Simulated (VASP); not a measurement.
# MgO (Fm-3m) in VASP: a series of runs, part 2 of 2

VASP 6.6.1. The steps go on from the part before.

**3. Single point, LDA**

This run uses another cell than the first one, of 8.89 Å³/atom.

INCAR

```
SYSTEM = MgO
ALGO = Normal ; EDIFF = 1E-6
ENCUT = 840 ; GGA_COMPAT = .FALSE.
ISIF = 2 ; ISMEAR = 0
LASPH = .TRUE. ; LCHARG = .FALSE.
LREAL = .FALSE. ; LWAVE = .FALSE.
NBANDS = 15 ; NELM = 120
PREC = Accurate ; SIGMA = 0.01
```

KPOINTS

```
k-points
0
G
  10 10 10
  0 0 0
```

POSCAR

```
MgO
1.0
    2.0717114473      2.0717114473      0.0000000000
   -2.0717114473      2.0717114473      0.0000000000
    0.0000000000      2.0717114473      2.0717114473
Mg O
1 1
Direct
    0.0000000000      0.0000000000      0.0000000000
    0.5000000000      0.5000000000      0.0000000000
```

Potentials or basis: VASP PAW LDA potentials, release 64 (Mg_sv, O).

On the command line:

```sh
cat potpaw_LDA.64/Mg_sv/POTCAR potpaw_LDA.64/O/POTCAR > POTCAR
mpirun -np 1 vasp_std > vasp.out
```

OUTCAR:

```text
SYSTEM = MgO
   EDIFF = 1E-6
   ENCUT = 840
   ISIF = 2
   ISMEAR = 0
   LASPH = .TRUE.
   LREAL = .FALSE.
   NELM = 120
   PREC = Accurate

 ion  position               nearest neighbor table
   1  0.000  0.000  0.000-   2 2.07   2 2.07   2 2.07   2 2.07   2 2.07   2 2.07
   2  0.500  0.500  0.000-   1 2.07   1 2.07   1 2.07   1 2.07   1 2.07   1 2.07

  LATTYP: Found a face centered cubic cell.
 ALAT       =     4.1434228946

  Lattice vectors:

 A1 = (   0.0000000000,   2.0717114473,   2.0717114473)
 A2 = (   2.0717114473,   0.0000000000,   2.0717114473)
 A3 = (   2.0717114473,   2.0717114473,   0.0000000000)

Analysis of symmetry for initial positions (statically):
=====================================================================
 Subroutine PRICEL returns:
 Original cell was already a primitive cell.

 Routine SETGRP: Setting up the symmetry group for a
 face centered cubic supercell.

 Subroutine GETGRP returns: Found 48 space group operations
 (whereof 48 operations were pure point group operations)
 out of a pool of 48 trial point group operations.

The static configuration has the point symmetry O_h .

Analysis of symmetry for dynamics (positions and initial velocities):
=====================================================================
 Subroutine PRICEL returns:
 Original cell was already a primitive cell.

 Routine SETGRP: Setting up the symmetry group for a
 face centered cubic supercell.

 Subroutine GETGRP returns: Found 48 space group operations
 (whereof 48 operations were pure point group operations)
 out of a pool of 48 trial point group operations.

The dynamic configuration has the point symmetry O_h .

 Subroutine INISYM returns: Found 48 space group operations
 (whereof 48 operations are pure point group operations),
 and found     1 'primitive' translations

----------------------------------------------------------------------------------------

                                     Primitive cell

  volume of cell :      17.7835

  direct lattice vectors                    reciprocal lattice vectors
     2.071711447  2.071711447  0.000000000     0.241346352  0.241346352 -0.241346352
    -2.071711447  2.071711447  0.000000000    -0.241346352  0.241346352 -0.241346352
     0.000000000  2.071711447  2.071711447     0.000000000  0.000000000  0.482692704

  length of vectors
     2.929842426  2.929842426  2.929842426     0.418024144  0.418024144  0.482692704

  position of ions in fractional coordinates (direct lattice)
     0.000000000  0.000000000  0.000000000
     0.500000000  0.500000000  0.000000000

  ion indices of the primitive-cell ions
   primitive index   ion index
                 1           1
                 2           2

----------------------------------------------------------------------------------------

 KPOINTS: k-points

Automatic generation of k-mesh.
 Grid dimensions read from file:
 generate k-points for:   10   10   10

 Generating k-lattice:

  Cartesian coordinates                     Fractional coordinates (reciprocal lattice)
     0.024134635  0.024134635 -0.024134635     0.100000000  0.000000000  0.000000000
    -0.024134635  0.024134635 -0.024134635     0.000000000  0.100000000  0.000000000
[... 41 lines left out ...]
   number of dos      NEDOS =    301   number of ions     NIONS =      2
   total plane-waves  NPLWV =  21952
   dimension x,y,z NGX =    28 NGY =   28 NGZ =   28
   dimension x,y,z NGXF=    56 NGYF=   56 NGZF=   56
   ions per type =               1   1
   NGX,Y,Z   is equivalent  to a cutoff of  15.89, 15.89, 15.89 a.u.
   NGXF,Y,Z  is equivalent  to a cutoff of  31.78, 31.78, 31.78 a.u.
 SYSTEM =  MgO
   PREC   = accura    normal or accurate (medium, high low for compatibility)
   ISTART =      0    job   : 0-new  1-cont  2-samecut
   ICHARG =      2    charge: 1-file 2-atom 10-const
   ISPIN  =      1    spin polarized calculation?
   LNONCOLLINEAR =      F non collinear calculations
   LSORBIT =      F    spin-orbit coupling
   LASPH  =      T    aspherical Exc in radial PAW
   ENCUT  =  840.0 eV  61.74 Ry    7.86 a.u.   6.92  6.92  6.92*2*pi/ulx,y,z
   NELM   =    120;   NELMIN=  2; NELMDL= -5     # of ELM steps
   EDIFF  = 0.1E-05   stopping-criterion for ELM
   LREAL  =      F    real-space projection
   EDIFFG = 0.1E-04   stopping-criterion for IOM
   NSW    =      0    number of steps for IOM
   IBRION =     -1    ionic relax: 0-MD 1-quasi-New 2-CG
   NFREE  =      0    steps in history (QN), initial steepest desc. (CG)
   ISIF   =      2    stress and relaxation
   ISYM   =      2    0-nonsym 1-usesym 2-fastsym
   POTIM  = 0.5000    time-step for ionic-motion
   TEBEG  =    0.0;   TEEND  =   0.0 temperature during run
   PSTRESS=    0.0 pullay stress
   NELECT =      16.0000    total number of electrons
   NUPDOWN=      -1.0000    fix difference up-down
   EMIN   =  10.00;   EMAX   =-10.00  energy-range for DOS
   EFERMI =   0.00;   METHOD = LEGACY
   ISMEAR =     0;   SIGMA  =   0.01  broadening in eV -4-tet -1-fermi 0-gaus
   EFERMI_NEDOS =   21; number of points for ismear=-14 and -15
   IALGO  =     38    algorithm
   IMIX   =      4    mixing-type and parameters
     AMIX     =   0.40;   BMIX     =  1.00
     AMIX_MAG =   1.60;   BMIX_MAG =  1.00
  volume/ion in A,a.u.               =       8.89        60.00
  Fermi-wavevector in a.u.,A,eV,Ry     =   1.580431  2.986582 33.984120  2.497762
  Thomas-Fermi vector in A             =   2.680660
   LORBIT       =      0    0 simple, 1 ext, 2 COOP (PROOUT), +10 PAW based schemes
   GGA     = CA    functional components
   LHFCALC =     F    Hartree Fock is set to
   AEXX    =    0.0000 exact exchange contribution
   IVDW    =     0    specifies the selected vdW correction
   LEPSILON=     F    determine dielectric tensor
   LRPA    =     F    only Hartree local field effects (RPA)
 non-spin polarized calculation
 Gauss-broadening in eV      SIGMA  =   0.01
  energy-cutoff  :      840.00
  volume of cell :       17.78
 maximum number of plane-waves:       998
   NGX = 13   NGY = 13   NGZ = 13

 number of electron      15.9999999 magnetization

 Free energy of the ion-electron system (eV)
  ---------------------------------------------------
  ext. energy  EPLUGINS =         0.00000000
  ---------------------------------------------------
  free energy    TOTEN  =       -13.23054861 eV

  energy without entropy =      -13.23054861  energy(sigma->0) =      -13.23054861

 E-fermi :   3.2890     XC(G=0): -12.1905

 val. band max:        2.9468116377   @ k =   0.0000   0.0000   0.0000
 cond. band min:       8.1088862254   @ k =   0.0000   0.0000   0.0000
 fundamental gap:      5.1620745877
 Fermi energy:         3.2890409473

 k-point     1 :       0.0000    0.0000    0.0000
  band No.  band energies     occupation
      1     -68.2319      2.00000
      2     -35.6867      2.00000
      3     -35.6867      2.00000
      4     -35.6867      2.00000
      5     -14.3013      2.00000
      6       2.9468      2.00000
      7       2.9468      2.00000
      8       2.9468      2.00000
      9       8.1089      0.00000
     10      18.7441      0.00000
     11      18.7441      0.00000
     12      18.7441      0.00000
     13      22.9040      0.00000
     14      24.5975      0.00000
[... 401 lines left out ...]
      2     -35.7675      2.00000
      3     -35.7438      2.00000
      4     -35.7107      2.00000
      5     -12.5435      2.00000
      6      -0.8373      2.00000
      7       0.1017      2.00000
      8       1.8189      2.00000
      9      13.1859      0.00000
     10      15.3196      0.00000
     11      15.8413      0.00000
     12      21.0791      0.00000
     13      21.9805      0.00000
     14      27.1940      0.00000
     15      30.7885      0.00000

 [... further k-points ...]

------------------------ aborting loop because EDIFF is reached ----------------------------------------

  FORCE on cell =-STRESS in cart. coord.  units (eV):
  Direction    XX          YY          ZZ          XY          YZ          ZX
  --------------------------------------------------------------------------------------
  -------------------------------------------------------------------------------------
  Total        0.2969956      0.2969956      0.2969956     -0.0000000      0.0000000     -0.0000000
  in kB       26.7573345     26.7573345     26.7573345     -0.0000000      0.0000000     -0.0000000
  external PRESSURE =      26.7573345 kB  Pullay stress =       0.0000000 kB

 VOLUME and BASIS-vectors are now :
 -----------------------------------------------------------------------------
  energy-cutoff  :      840.00
  volume of cell :       17.78
      direct lattice vectors                 reciprocal lattice vectors
     2.071711447  2.071711447  0.000000000     0.241346352  0.241346352 -0.241346352
    -2.071711447  2.071711447  0.000000000    -0.241346352  0.241346352 -0.241346352
     0.000000000  2.071711447  2.071711447     0.000000000  0.000000000  0.482692704

 POSITION                                       TOTAL-FORCE (eV/Angst)
 -----------------------------------------------------------------------------------
      0.00000      0.00000      0.00000         0.000000     -0.000000      0.000000
      0.00000      2.07171      0.00000        -0.000000      0.000000      0.000000
 -----------------------------------------------------------------------------------
    total drift:                               -0.000000      0.000000     -0.000000

  FREE ENERGIE OF THE ION-ELECTRON SYSTEM (eV)
  ---------------------------------------------------
  free  energy   TOTEN  =       -13.2305486149 eV

  energy  without entropy=      -13.2305486149  energy(sigma->0) =      -13.23054861
```

OSZICAR:

```text
N       E                     dE             d eps       ncg     rms          rms(c)
DAV:   1     0.162091789141E+03    0.16209E+03   -0.13765E+04  1410   0.178E+03
DAV:   2    -0.902736137983E+01   -0.17112E+03   -0.16189E+03  1634   0.443E+02
DAV:   3    -0.147786400748E+02   -0.57513E+01   -0.57149E+01  1854   0.785E+01
DAV:   4    -0.148647421191E+02   -0.86102E-01   -0.86095E-01  1585   0.939E+00
DAV:   5    -0.148659387076E+02   -0.11966E-02   -0.11966E-02  1837   0.943E-01    0.848E+00
DAV:   6    -0.132944996719E+02    0.15714E+01   -0.23913E+00  1501   0.151E+01    0.273E+00
DAV:   7    -0.132589835088E+02    0.35516E-01   -0.13377E-01  1683   0.337E+00    0.165E+00
DAV:   8    -0.132316798227E+02    0.27304E-01   -0.42694E-02  1732   0.208E+00    0.338E-01
DAV:   9    -0.132305154902E+02    0.11643E-02   -0.34523E-03  1564   0.525E-01    0.758E-02
DAV:  10    -0.132305554617E+02   -0.39971E-04   -0.14852E-04  1816   0.141E-01    0.334E-02
DAV:  11    -0.132305487044E+02    0.67573E-05   -0.10703E-05  1669   0.352E-02    0.444E-03
DAV:  12    -0.132305486149E+02    0.89564E-07   -0.14940E-07   978   0.550E-03
   1 F= -.13230549E+02 E0= -.13230549E+02  d E =0.000000E+00
```

Wall time 19 s (1 thread of Intel Xeon Platinum 8259CL at 2.50GHz (Skylake/Cascade Lake), shared host); peak memory 0.15 GiB.

What came out:

- Free energy: -13.2305 eV
- Pressure: 2.7 GPa
- Band gap on the k mesh: 5.16 eV

**4. Single point, LDA**

This run uses another cell than the first one, of 9.10 Å³/atom.

INCAR

```
PREC = Accurate
ENCUT = 840
EDIFF = 1E-6
ISMEAR = 0
SIGMA = 0.01
LREAL = False
LASPH = True
NELM = 120
ALGO = Normal
ISIF = 2
LWAVE = False
LCHARG = False
GGA = CA
NBANDS = 15
GGA_COMPAT = False
```

KPOINTS

```
Automatic mesh
0
Gamma
  10 10 10
```

POSCAR

```
MgO
1.0
    2.0877670850      2.0877670850      0.0000000000
   -2.0877670850      2.0877670850      0.0000000000
    0.0000000000      2.0877670850      2.0877670850
Mg O
1 1
Direct
    0.0000000000      0.0000000000      0.0000000000
    0.5000000000      0.5000000000      0.0000000000
```

On the command line:

```sh
cat potpaw_LDA.64/Mg_sv/POTCAR potpaw_LDA.64/O/POTCAR > POTCAR
mpirun -np 1 vasp_std > vasp.out
```

It took 12 s on 1 thread of Intel Xeon Platinum 8488C (Sapphire Rapids), shared host; peak memory 0.15 GiB.

It converged, with:

```
Free energy            : -13.2336 eV
Pressure               : -1.4 GPa
Band gap on the k mesh : 4.93 eV
```

Levels at points of the mesh, in eV from the valence-band top:
| k point | band 6 | band 7 | band 8 | band 9 | band 10 | band 11 |
| --- | --- | --- | --- | --- | --- | --- |
| (0.00, 0.00, 0.00) | 0.00 | 0.00 | 0.00 | 4.93 | 15.67 | 15.67 |
| (0.50, 0.00, 0.00) | -4.81 | -0.70 | -0.70 | 7.91 | 12.71 | 16.28 |
| (0.50, 0.50, 0.00) | -4.23 | -1.40 | -1.40 | 8.92 | 10.01 | 13.17 |

**5. The runs side by side**

```tsv
task	cell	cutoff (eV)	gap on the mesh (eV)	pressure (GPa)
relaxation of cell and atoms	relaxed to 4 GPa from a = 2.941 Å, angles 60.0, 60.0, 90.0°, 2 atoms	600	5.26	4.0
single point	a = 2.930 Å, angles 60.0, 60.0, 90.0°, 2 atoms	840	5.16	2.7
single point	a = 2.953 Å, angles 60.0, 60.0, 90.0°, 2 atoms	840	4.93	-1.4
```

Alike in all rows: level LDA; potentials or basis VASP PAW LDA potentials, release 64 (Mg_sv, O); no spin polarisation; k mesh 10 × 10 × 10; smearing gaussian 0.01 eV.

Caveats: the cutoff is under 1.25 times the usual one of these potentials, so pressure, stress and relaxed cells hold a basis-set (Pulay) error (at least some runs); the cell is relaxed towards a set pressure, so the run minimises the enthalpy, not the energy (at least some runs).

Total energies depend on the potentials used, so only differences within one code and one set of settings carry meaning.

Checking the settings:

A setting needs another look in one of the VASP runs behind these results (MgO, LDA, 10×10×10 mesh, Mg_sv; its input isn't in this part, but step 5 uses its results). ENCUT = 600 eV leaves little margin over the default cutoff (ENMAX) of the Mg_sv potential. An incomplete basis shows most in the stress, where it acts as a false pressure (Pulay stress), and so also in a relaxed cell. The usual choice for stresses is about 1.3 times the largest ENMAX.

The run was repeated with this line in the INCAR, and nothing else changed:

```
ENCUT = 650
```

|  | first run | second run |
| --- | --- | --- |
| relaxed volume per atom (Å³) | 8.82 | 8.80 |
| gap on the k mesh (eV) | 5.26 | 5.28 |

Here the values hardly move, which could only be known by checking.

Both runs used VASP 6.6.1, the later one in a build with local bug fixes that don't change this comparison. The second took 12 s on one core of an Intel Xeon 6975P-C, on a shared host.
